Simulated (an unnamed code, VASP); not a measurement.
# As: VASP beside the unnamed code

Wanted: the spread between two codes on one cell, functional and k mesh. The cell is taken from a series of runs on this material, whose earlier steps may have relaxed, scaled, displaced or heated it; both programs get it as it stands.

Calculated with the unnamed code; plane waves, with VASP 6.6.1 beside it; PBE.

**1. Starting point**

The cell holds 2 atoms: 2 As. Its edges and angles: a = 3.534 Å, b = 3.588 Å, c = 26.580 Å, α = 90.0°, β = 90.0°, γ = 119.5°. Vacuum lies along c.

As a file:

```
As
1.0
     3.53411    0.00000    0.00000
    -1.76706    3.12309    0.00000
     0.00000    0.00000   26.58000
As
2
Direct
  0.33401 0.66803 0.40257
  0.66599 0.33197 0.34988
```

**2. VASP: zone-centre phonons, PBE, pair 1**

Second derivatives magnify differences that forces hide, and they need a tight electronic threshold.

Lines of VASP's logs that name or quote its potential files are left out.

The input, INCAR:

```
SYSTEM = As
PREC = Accurate
ENCUT = 500
EDIFF = 1E-08
NELM = 120
ISMEAR = 0
SIGMA = 0.01
LREAL = .FALSE.
ALGO = Normal
GGA = PE
NBANDS = 11
LORBIT = 11
LWAVE = .FALSE.
LCHARG = .FALSE.
ISIF = 2
LDIPOL = .TRUE.
IDIPOL = 3
DIPOL = 0.5 0.5 0.376
LVHAR = .TRUE.
IBRION = 8
LASPH = .TRUE.
GGA_COMPAT = .FALSE.
EFERMI = MIDGAP
NELMDL = -8
KPAR = 2
```

The input, POSCAR:

```
As
1.0
    3.5341139652      0.0000000000      0.0000000000
   -1.7670569826      3.1230943609      0.0000000000
    0.0000000000      0.0000000000     26.5800000000
As
2
Direct
    0.3340149002      0.6680298004      0.4025657875
    0.6659850998      0.3319701996      0.3498796602
```

The input, KPOINTS:

```
Automatic mesh
0
Gamma
9 9 1
0 0 0
```

PAW data sets: As (PBE family, release 64).

Launch:

```
$ mpirun -np 2 vasp_std
```

Numbers of over 12 decimals in the logs are rounded to 6 here.

The log of the run:

```text
[banner, memory and clock lines left out]
running    2 mpi-ranks, on    1 nodes
 distrk:  each k-point on    1 cores,    2 groups
 distr:  one band on    1 cores,    1 groups

 POSCAR found type information on POSCAR As
 POSCAR found :  1 types and       2 ions
 LDA part: xc-table for (Slater+PW92), standard interpolation
 POSCAR, INCAR and KPOINTS ok, starting setup
 FFT: planning ... GRIDC
 FFT: planning ... GRID_SOFT
 FFT: planning ... GRID
 WAVECAR not read
 entering main loop
       N       E                     dE             d eps       ncg     rms          rms(c)
DAV:   1     0.636978894957E+02    0.63698E+02   -0.27176E+03   550   0.559E+02
DAV:   2    -0.284339215818E+01   -0.66541E+02   -0.60602E+02   865   0.939E+01
DAV:   3    -0.931767604176E+01   -0.64743E+01   -0.64624E+01   849   0.398E+01
DAV:   4    -0.938644919329E+01   -0.68773E-01   -0.68740E-01   765   0.476E+00
DAV:   5    -0.938686951336E+01   -0.42032E-03   -0.42031E-03   800   0.385E-01
DAV:   6    -0.938687131473E+01   -0.18014E-05   -0.18013E-05   770   0.208E-02
DAV:   7    -0.938687132511E+01   -0.10377E-07   -0.10304E-07   840   0.169E-03
DAV:   8    -0.938687132517E+01   -0.62300E-10   -0.19400E-10   789   0.920E-05    0.333E+00
DAV:   9    -0.934605848552E+01    0.40813E-01   -0.20911E-02   616   0.743E-01    0.198E+00
DAV:  10    -0.932271356634E+01    0.23345E-01   -0.44682E-02   667   0.110E+00    0.122E-01
DAV:  11    -0.932270050894E+01    0.13057E-04   -0.13650E-03   723   0.197E-01    0.371E-02
DAV:  12    -0.932254951952E+01    0.15099E-03   -0.15539E-04   795   0.674E-02    0.214E-02
DAV:  13    -0.932250736346E+01    0.42156E-04   -0.95332E-05   686   0.375E-02    0.113E-02
DAV:  14    -0.932252901435E+01   -0.21651E-04   -0.53604E-06   808   0.102E-02    0.673E-03
[...]
DAV:  19    -0.932275656546E+01   -0.11702E-04   -0.57528E-07   754   0.192E-03    0.408E-04
DAV:  20    -0.932276218801E+01   -0.56226E-05   -0.13181E-07   691   0.929E-04    0.230E-04
DAV:  21    -0.932276475511E+01   -0.25671E-05   -0.46936E-08   714   0.509E-04    0.884E-05
DAV:  22    -0.932276608310E+01   -0.13280E-05   -0.38877E-08   705   0.414E-04    0.626E-05
DAV:  23    -0.932276622580E+01   -0.14270E-06   -0.11399E-09   816   0.103E-04    0.147E-05
DAV:  24    -0.932276628637E+01   -0.60565E-07   -0.12469E-10   675   0.563E-05    0.723E-06
DAV:  25    -0.932276630047E+01   -0.14107E-07    0.41609E-10   617   0.234E-05    0.391E-06
DAV:  26    -0.932276630484E+01   -0.43670E-08    0.48535E-10   524   0.116E-05
   1 F= -.93227663E+01 E0= -.93227663E+01  d E =0.000000E+00
 Linear response reoptimize wavefunctions to high precision
DAV:   1    -0.932276630544E+01   -0.60066E-09    0.51028E-10   704   0.405E-06
DAV:   2    -0.932276630545E+01   -0.59117E-11    0.51354E-10   429   0.545E-07
 Linear response DOF=           3
 Linear response progress:
  Degree of freedom:   1/  3
       N       E                     dE             d eps       ncg     rms          rms(c)
RMM:   1    -0.385365012520E-01   -0.38537E-01    0.33480E-02  2196   0.105E+00
RMM:   2    -0.372982328229E-01    0.12383E-02   -0.16091E-03  1447   0.237E-01    0.570E-02
RMM:   3    -0.372823606600E-01    0.15872E-04   -0.48020E-05  1463   0.413E-02    0.334E-02
RMM:   4    -0.372937939994E-01   -0.11433E-04   -0.15190E-05  1564   0.277E-02    0.342E-03
RMM:   5    -0.372889861347E-01    0.48079E-05   -0.46363E-07  1637   0.426E-03    0.951E-04
RMM:   6    -0.372859279442E-01    0.30582E-05   -0.20534E-08  1650   0.113E-03    0.287E-04
RMM:   7    -0.372849631200E-01    0.96482E-06   -0.63487E-09  1655   0.482E-04    0.493E-05
RMM:   8    -0.372849997150E-01   -0.36595E-07   -0.42395E-10  1741   0.798E-05    0.261E-05
RMM:   9    -0.372850184643E-01   -0.18749E-07   -0.21131E-11  1668   0.428E-05    0.920E-06
RMM:  10    -0.372849975570E-01    0.20907E-07    0.69158E-10  1712   0.247E-05    0.191E-06
RMM:  11    -0.372850020033E-01   -0.44463E-08    0.76238E-10  1708   0.538E-06    0.391E-07
 first order change of Fermi-energy  -0.60393E-03
 force on displaced ion       1 direction 1 :  -8.166   0.002   0.001
 Linear response progress:
  Degree of freedom:   2/  3
       N       E                     dE             d eps       ncg     rms          rms(c)
RMM:   1    -0.385383257246E-01   -0.38538E-01    0.36960E-02  1336   0.105E+00
RMM:   2    -0.376099035550E-01    0.92842E-03   -0.16189E-03   891   0.238E-01    0.576E-02
RMM:   3    -0.375944430278E-01    0.15461E-04   -0.49490E-05   894   0.414E-02    0.337E-02
RMM:   4    -0.376082141104E-01   -0.13771E-04   -0.15945E-05   970   0.281E-02    0.349E-03
RMM:   5    -0.376020354755E-01    0.61786E-05   -0.52829E-07   998   0.431E-03    0.110E-03
RMM:   6    -0.375984081616E-01    0.36273E-05   -0.67486E-08  1005   0.129E-03    0.348E-04
RMM:   7    -0.375975157992E-01    0.89236E-06    0.43541E-10  1051   0.353E-04    0.152E-04
RMM:   8    -0.375972080103E-01    0.30779E-06   -0.32794E-09  1033   0.284E-04    0.284E-05
RMM:   9    -0.375972291693E-01   -0.21159E-07   -0.67296E-10  1065   0.569E-05    0.101E-05
RMM:  10    -0.375972067017E-01    0.22468E-07   -0.21428E-10  1060   0.254E-05    0.230E-06
RMM:  11    -0.375972097566E-01   -0.30549E-08    0.25337E-11  1024   0.674E-06    0.916E-07
 first order change of Fermi-energy   0.12928E+01
 force on displaced ion       1 direction 2 :  -0.000  -7.904  -0.180
 Linear response progress:
  Degree of freedom:   3/  3
       N       E                     dE             d eps       ncg     rms          rms(c)
RMM:   1    -0.635515063269E-01   -0.63552E-01    0.26319E-02  1301   0.937E-01
RMM:   2    -0.623601295475E-01    0.11914E-02   -0.11885E-03  1014   0.206E-01    0.146E-01
RMM:   3    -0.602228317961E-01    0.21373E-02   -0.36517E-03  1014   0.190E-01    0.877E-02
[... 12 lines left out ...]
RMM:  16    -0.600045035075E-01   -0.62374E-07    0.37924E-09  1095   0.593E-05    0.123E-05
RMM:  17    -0.600047618191E-01   -0.25831E-06    0.49107E-09  1099   0.311E-05    0.502E-06
RMM:  18    -0.600052418358E-01   -0.48002E-06    0.91347E-09  1106   0.229E-05    0.256E-06
RMM:  19    -0.600053092017E-01   -0.67366E-07    0.16336E-08  1030   0.512E-06    0.159E-06
RMM:  20    -0.600054771415E-01   -0.16794E-06    0.15353E-09  1015   0.747E-06    0.104E-06
RMM:  21    -0.600055030312E-01   -0.25890E-07    0.46099E-09   925   0.245E-06    0.716E-07
RMM:  22    -0.600055238042E-01   -0.20773E-07    0.24419E-10   926   0.305E-06    0.302E-07
RMM:  23    -0.600055237954E-01    0.87981E-11    0.50031E-10   832   0.176E-06    0.207E-07
 first order change of Fermi-energy   0.32245E+01
 force on displaced ion       1 direction 3 :   0.000  -0.182 -13.247
 Linear response finished
```

Parts of OUTCAR (step 2):

```text
ion  position               nearest neighbor table
   1  0.334  0.668  0.403-   2 2.49   2 2.49   2 2.50
   2  0.666  0.332  0.350-   1 2.49   1 2.49   1 2.50

  LATTYP: Found a base centered orthorhombic cell.
 ALAT       =     3.5341139652
 B/A-ratio  =     1.7673987832
 C/A-ratio  =     7.5209798727

 Subroutine GETGRP returns: Found  4 space group operations
 (whereof  2 operations were pure point group operations)

The static configuration has the point symmetry C_1h.
 The point group associated with its full space group is C_2h.

 Found     25 irreducible k-points:

   k-points           NKPTS =     25   k-points in BZ     NKDIM =     25   number of bands    NBANDS=     11

   dimension x,y,z NGX =    28 NGY =   28 NGZ =  196
   dimension x,y,z NGXF=    56 NGYF=   56 NGZF=  392

   ENCUT  =  500.0 eV  36.75 Ry    6.06 a.u.   6.44  6.54 48.46*2*pi/ulx,y,z

   NELECT =      10.0000    total number of electrons

 k-points in reciprocal lattice and weights: Automatic mesh
   0.00000000  0.00000000  0.00000000       0.012
   0.11111111  0.00000000  0.00000000       0.049
   0.22222222  0.00000000  0.00000000       0.049
   0.33333333 -0.00000000  0.00000000       0.049
   0.44444444  0.00000000  0.00000000       0.049
   0.00000000  0.11111111  0.00000000       0.025
   0.11111111  0.11111111  0.00000000       0.049
   0.22222222  0.11111111  0.00000000       0.049
   0.33333333  0.11111111  0.00000000       0.049
[...]
0.00000000  0.44444444  0.00000000       0.025
   0.11111111  0.44444444  0.00000000       0.025

 dipolmoment           0.000000      0.000000      0.000000 electrons x Angstroem

 average (electrostatic) potential at core
       1 -58.1401       2 -58.1401

  Total        0.8507964      0.2028916      0.1196176      0.0000000      0.0029548      0.0000000
  in kB        4.6463891      1.1080363      0.6532586      0.0000000      0.0161369      0.0000000
  external PRESSURE =       2.1358947 kB  Pullay stress =       0.0000000 kB

  energy-cutoff  :      500.00
  volume of cell :      293.37
      direct lattice vectors                 reciprocal lattice vectors
     3.534113965  0.000000000  0.000000000     0.282956353  0.160097628  0.000000000
    -1.767056983  3.123094361  0.000000000     0.000000000  0.320195257  0.000000000
     0.000000000  0.000000000 26.580000000     0.000000000  0.000000000  0.037622272

 POSITION                                       TOTAL-FORCE (eV/Angst)
 -----------------------------------------------------------------------------------
      0.00000      2.08632     10.70020         0.000000      0.002101      0.086956
      1.76706      1.03677      9.29980        -0.000000     -0.002101     -0.086956
 -----------------------------------------------------------------------------------
    total drift:                               -0.000000     -0.000000     -0.000000

 Eigenvectors and eigenvalues of the dynamical matrix
 ----------------------------------------------------

   1 f  =    9.298723 THz    58.425599 2PiTHz  310.172010 cm-1    38.456411 meV
             X         Y         Z           dx          dy          dz
      0.000000  2.086320 10.700199     0.000000    0.023951    0.706701
      1.767057  1.036774  9.299801    -0.000000   -0.023951   -0.706701

   2 f  =    7.298967 THz    45.860765 2PiTHz  243.467346 cm-1    30.186090 meV
             X         Y         Z           dx          dy          dz
      0.000000  2.086320 10.700199     0.707107   -0.000000   -0.000000
      1.767057  1.036774  9.299801    -0.707107   -0.000000   -0.000000

   3 f  =    7.178425 THz    45.103376 2PiTHz  239.446490 cm-1    29.687568 meV
             X         Y         Z           dx          dy          dz
      0.000000  2.086320 10.700199     0.000000    0.706701   -0.023951
      1.767057  1.036774  9.299801    -0.000000   -0.706701    0.023951

   4 f  =    0.000000 THz     0.000001 2PiTHz    0.000005 cm-1     0.000001 meV
             X         Y         Z           dx          dy          dz
      0.000000  2.086320 10.700199     0.036756    0.426014   -0.563171
      1.767057  1.036774  9.299801     0.036756    0.426014   -0.563171

   5 f  =    0.000000 THz     0.000001 2PiTHz    0.000003 cm-1     0.000000 meV
             X         Y         Z           dx          dy          dz
      0.000000  2.086320 10.700199     0.700435    0.049614    0.083246
      1.767057  1.036774  9.299801     0.700435    0.049614    0.083246

   6 f/i=    0.000000 THz     0.000000 2PiTHz    0.000001 cm-1     0.000000 meV
             X         Y         Z           dx          dy          dz
      0.000000  2.086320 10.700199    -0.089669    0.562184    0.419415
      1.767057  1.036774  9.299801    -0.089669    0.562184    0.419415

 ELASTIC MODULI CONTR FROM IONIC RELAXATION (kBar)
 Direction    XX          YY          ZZ          XY          YZ          ZX
 --------------------------------------------------------------------------------
 XX         -24.9357    -11.0700    -49.0818     -0.0000    -24.5630     -0.0000
 YY         -11.0700    -23.7562    -49.8996      0.0000     20.1727      0.0000
 ZZ         -49.0818    -49.8996   -138.5471      0.0000     -1.9838      0.0000
 XY          -0.0000      0.0000      0.0000     -8.9235     -0.0000    -27.2040
 YZ         -24.5630     20.1727     -1.9838     -0.0000    -75.4541     -0.0000
 ZX          -0.0000      0.0000      0.0000    -27.2040     -0.0000    -82.9340
 --------------------------------------------------------------------------------

 vacuum level on the upper side and lower side of the slab         1.439         1.439
```

The gap is read on the k-mesh alone, so it is an upper bound where the band edges lie off the mesh. Energies printed during the response cycles are not total energies of the cell.

**3. The unnamed code: zone-centre phonons, PBE, pair 1**

The unnamed code runs on its PAW soft_1 files.

The same cell, functional and mesh now go to the unnamed code, which takes its cutoff from its data sets.

The input, input.yaml:

```yaml
crystal:
  lattice:
    - [3.5341139652, 0.0, 0.0]
    - [-1.7670569826, 3.1230943609, 0.0]
    - [0.0, 0.0, 26.58]
  atoms:
    - { symbol: As, position: [0.3340149002, 0.6680298004, 0.4025657875] }
    - { symbol: As, position: [0.6659850998, 0.3319701996, 0.3498796602] }
  periodic: [true, true, false]
kpoints:
  mp_grid: { grid: [9, 9, 1] }
hamiltonian:
  xc: pbe
  pseudopotentials: { kind: paw, paw: { folder: soft_1 } }
scf:
  occupations: { method: fixed }
output:
  eigenvalues: true
phonons:
  method: dfpt
```

Launch:

```
$ dft run input.yaml --threads 4 --pin off --max-ram 16384MiB --backend cpu --events-out ev --progress --plain --runs-dir out
```

The log of the run:

```text
Warning: crystal.symmetry: narrowed to the stabiliser of the run's FFT grids — unitary ops 4 → 2. A phonons.method: dfpt run fills in the rows of the dynamical matrix that it does not solve by its symmetry operations, which is exact only for operations that map its FFT grids onto themselves: filled in by any other, the frequencies could depend on the order in which like atoms are typed, or, by more than the grids' own error, on where the crystal sits among the grids' points. Excluded: 2 operations. The run can therefore solve more perturbations, solve them on more k-points, or both, and cost more. [rest of the remark cut]
Engine: dft, x86_64-unknown-linux-gnu
Pseudopotentials: kind: paw
Pseudopotential: As, paw, valence charge 15, recommended cutoff 420 eV (normal), soft_1/As.paw
Functional definition: PBE
  parameter kappa = 0.804
  parameter beta = 0.066725
  exchange = pbe_x(kappa = kappa, mu = beta*pi^2/3)
  correlation = pbe_c(beta = beta)
Crystal: 2 atoms, lattice volume = 293.373 Å³
Basis set: ecut = 420 eV, 5663 PW (Γ), exchange–correlation on 48×48×360 points (8 copies of the dense FFT grid, shifted against one another)
Bands: 19, of which v1, the nominal top of the filled ones, is band 15 counted from 1 (14 counted from 0)
Symmetry: 4 space group operations
k-points: 25 of 81 (irreducible under 2 space group operations, time reversal used)
Non-local potential: As, projectors of the file, l = 0: 2, l = 1: 2, l = 2: 3, l = 3: 1
PAW form: soft (Blöchl's): semilocal exchange-correlation on the pseudo side does not see the compensation charge
PAW one-centre angular grid: As, 590 points (default); XC on 64 Gauss nodes
Initial density: superposition of atomic densities (neutral atoms: chi_scale 0, normalization atom)
Initial wavefunctions: pseudopotential atomic-orbital guess
Functional: x = pbe(κ = 0.804, μ = 0.219515), c = pbe(β = 0.066725)
iter 1 solved again at ethr=9.74e-4 eV; its pass at ethr=3.10e-3 eV (dr2=2.92e-1 eV) is discarded
SCF iter   1: F=—  HF=-9712.319868 eV  |F-HF|=—  |Δ(HF+E_count)|=         —  Δρ=1.10e-2  dr2=2.95e-1  ethr=9.74e-4  ⟨swp⟩=2.0  Hψ=3019  notcnv=0  defer=37
preconditioner: auto → none  [insulator: Δε(μ)=1.516 eV  Ē_g=9.656 eV  n_scr=14 (ndim 8)  ℏωp=6.9 eV  f_vac=0.786  ε∞_Penn≈1.5]
SCF iter   2: F=—  HF=-9712.275847 eV  |F-HF|=—  |Δ(HF+E_count)|=   4.40e-2  Δρ=5.21e-3  dr2=5.07e-2  ethr=9.74e-4  ⟨swp⟩=3.0  Hψ=647  notcnv=0  defer=48
SCF iter   3: F=—  HF=-9712.273052 eV  |F-HF|=—  |Δ(HF+E_count)|=   2.79e-3  Δρ=9.37e-4  dr2=2.92e-3  ethr=1.69e-4  ⟨swp⟩=3.8  Hψ=1000  notcnv=0  defer=50
SCF iter   4: F=—  HF=-9712.272128 eV  |F-HF|=—  |Δ(HF+E_count)|=   9.24e-4  Δρ=2.88e-4  dr2=7.41e-5  ethr=9.72e-6  ⟨swp⟩=4.8  Hψ=1121  notcnv=0  defer=50
SCF iter   5: F=—  HF=-9712.272155 eV  |F-HF|=—  |Δ(HF+E_count)|=   2.73e-5  Δρ=3.93e-5  dr2=1.50e-6  ethr=2.47e-7  ⟨swp⟩=2.7  Hψ=647  notcnv=0  defer=50
SCF iter   6: F=—  HF=-9712.272161 eV  |F-HF|=—  |Δ(HF+E_count)|=   5.35e-6  Δρ=4.21e-6  dr2=9.73e-8  ethr=5.01e-9  ⟨swp⟩=3.2  Hψ=760  notcnv=0  defer=47
SCF iter   7: F=—  HF=-9712.272161 eV  |F-HF|=—  |Δ(HF+E_count)|=   3.76e-8  Δρ=7.00e-7  dr2=1.15e-9  ethr=3.24e-10  ⟨swp⟩=3.7  Hψ=998  notcnv=0  defer=47
SCF iter   8: F=-9712.272161 eV  HF=-9712.272161 eV  |F-HF|=1.07e-10  |Δ(HF+E_count)|=  5.75e-10  Δρ=1.80e-7  dr2=4.86e-11  ethr=1.00e-12  ⟨swp⟩=18.8  Hψ=4764  notcnv=0
SCF 1 converged in 8 iterations: F = -9712.272161 eV  dr2 = 4.86e-11
  greatest PAW one-centre occupation: 0.999 electrons in one spin orbital (limit 2), on the As atom at site 1 (counted from 0), in its partial waves of l = 2
DFPT response loops at Γ: preconditioner auto → none (the input reference at scf.mixing.eps_inf says where Resta's filter doesn't serve); β = 0.50; Broyden in place of MSR1
SCF converged after 8 iterations
Free energy (F): -9712.272161 eV
Harris-Foulkes:  -9712.272161 eV  (|F-HF|=1.07e-10)
Internal energy: -9712.272161 eV  (E = F + TS)
E sigma→0 (E₀):  -9712.272161 eV
Fermi energy:    -5.150747 eV
--- Per-component energies (eV) ---
  E_band       = -914.025369
  E_kinetic    = 192.591279
  E_local      = -45883.199521  (includes V_loc(G=0)·N_el)
  E_nonlocal   = -785.957069
  E_hartree    = 22966.449140
  E_xc         = -139.709853
  E_vxc        = -145.859172  (∫ρ·V_xc dr)
  E_paw        = -4026.742035  (= ΣΔE_a)
  E_vpaw       = -224.499266  (= ΣTr[D̂ρ^β])
  E_aug_tail   = -0.000013  (compensation charges beyond the density's cutoff)
  E_ewald      = 17964.295910
  E_smearing   = -0.000000  (= −TS)
  E_closure    = -0.000000  (closes the sum)
  Σ components = -9712.272161   (vs F -9712.272161, Δ=0.00e0)
--- Band table (eV; the first three rows and the last of 25) ---
  k-point 0: bands = [... 11 lower, -12.5811, -5.9852, -5.3302, -5.1507, -3.2138, -1.7940 (-1.7940°), -1.6695, -0.5162]
  k-point 1: bands = [... 11 lower, -12.5576, -6.7041, -5.9058, -5.4923, -2.5158, -1.7759 (-1.7759°), -1.3291, -0.2759]
  k-point 2: bands = [... 11 lower, -12.6469, -8.3484, -6.1373, -5.8111, -3.3196, -0.9401 (-0.9401°), -0.8266, 0.1633]
  k-point 24: bands = [... 11 lower, -13.5779, -8.6739, -8.5809, -6.1171, -2.3590, -2.2202, -0.5179, 1.6540]
  ° read free of the cell's end (the report's vacuum.weakly_bound_levels)
--- Phonons (Γ-DFPT): 6 representative perturbations + reference, on 25 of 81 k-points (Σ response iterations 21) ---
  ASR residual: 1.258e-4 → 0.000e0 eV/Å²; symmetrization residual: 1.153e-6 eV/Å²
  The last average, over the group as it would stand without the narrowing to the FFT grids, took up to 0.000e0 eV/Å² of the zone centre's force constants
  ASR residual per site (eV/Å²): 1.25e-4 1.26e-4
  Γ frequencies (cm⁻¹): 0.00 0.00 0.00 236.90 240.87 306.54
  non-analytic LO–TO correction: not included (Born effective charges unavailable; polar crystals: no LO–TO splitting at Γ)
```

Elapsed: 15 s, on 4 threads of Intel Xeon Platinum 8488C (Sapphire Rapids), shared host; peak memory 0.94 GiB.

Reading the cycles: dr2 is the Hartree energy of the density residual (eV), the measure of convergence; HF is the Harris–Foulkes estimate of the energy, which meets the free energy F at convergence.

**A check: the dipole correction in a response run**

The input of VASP's phonon run in step 2 combines linear response (IBRION = 8) with the dipole correction (LDIPOL). VASP doesn't warn of that, but in this version the combination can spoil the modes that move atoms along the normal.

The rerun leaves the dipole correction out. Changes to INCAR:

```diff
-LDIPOL = .TRUE.
-IDIPOL = 3
-DIPOL = 0.5 0.5 0.376
-LVHAR = .TRUE.
-KPAR = 2
+KPAR = 4
```

KPAR shares the k points among the ranks. The runs side by side:

| run | LDIPOL |
| --- | --- |
| first run | on |
| rerun | off |
| finite displacements | on |

The modes in cm⁻¹, with imaginary ones negative and each column sorted, so that a row need not be the same vibration throughout:

| no. | first run | rerun | finite displacements | unnamed code, unchanged |
| --- | --- | --- | --- | --- |
| 1 | 0.0 | 0.0 | 0.0 | 0.0 |
| 2 | 0.0 | 0.0 | 0.0 | 0.0 |
| 3 | 0.0 | 0.0 | 0.0 | 0.0 |
| 4 | 239.4 | 239.4 | 239.4 | 236.9 |
| 5 | 243.5 | 243.5 | 243.4 | 240.9 |
| 6 | 310.2 | 310.1 | 310.0 | 306.5 |

Finite displacements (IBRION = 6) are an independent check, and do work with the dipole correction. Row by row, the rerun and that check differ by at most 0.1 cm⁻¹. The first run was on 2 MPI ranks of Intel Xeon Platinum 8488C (Sapphire Rapids), shared host. The new runs used another build of VASP 6.6.1, on 4 MPI ranks of AMD EPYC (Zen 3) in a virtual machine, shared host.

Row by row, the first run and the rerun differ by at most 0.2 cm⁻¹. Row by row, the rerun and the unnamed code differ by at most 3.6 cm⁻¹. The other numbers above are still those of the first settings.

(Continued in part 2 of 2.)

[Lines on the potential files, build, host, timing and source positions are cut from VASP's logs without a mark.]

[Logs are printed without paths, hosts, clocks, repeated set-up lines and the standing remarks that a program may print on its own settings, such as how far it seeks lower states.]

[Hosts, paths, dates, database ids (printed as entryN), source tags and the programs' standing remarks are cut or masked in the printed files.]

[VASP runs that did not converge can be left out without a line of their own.]
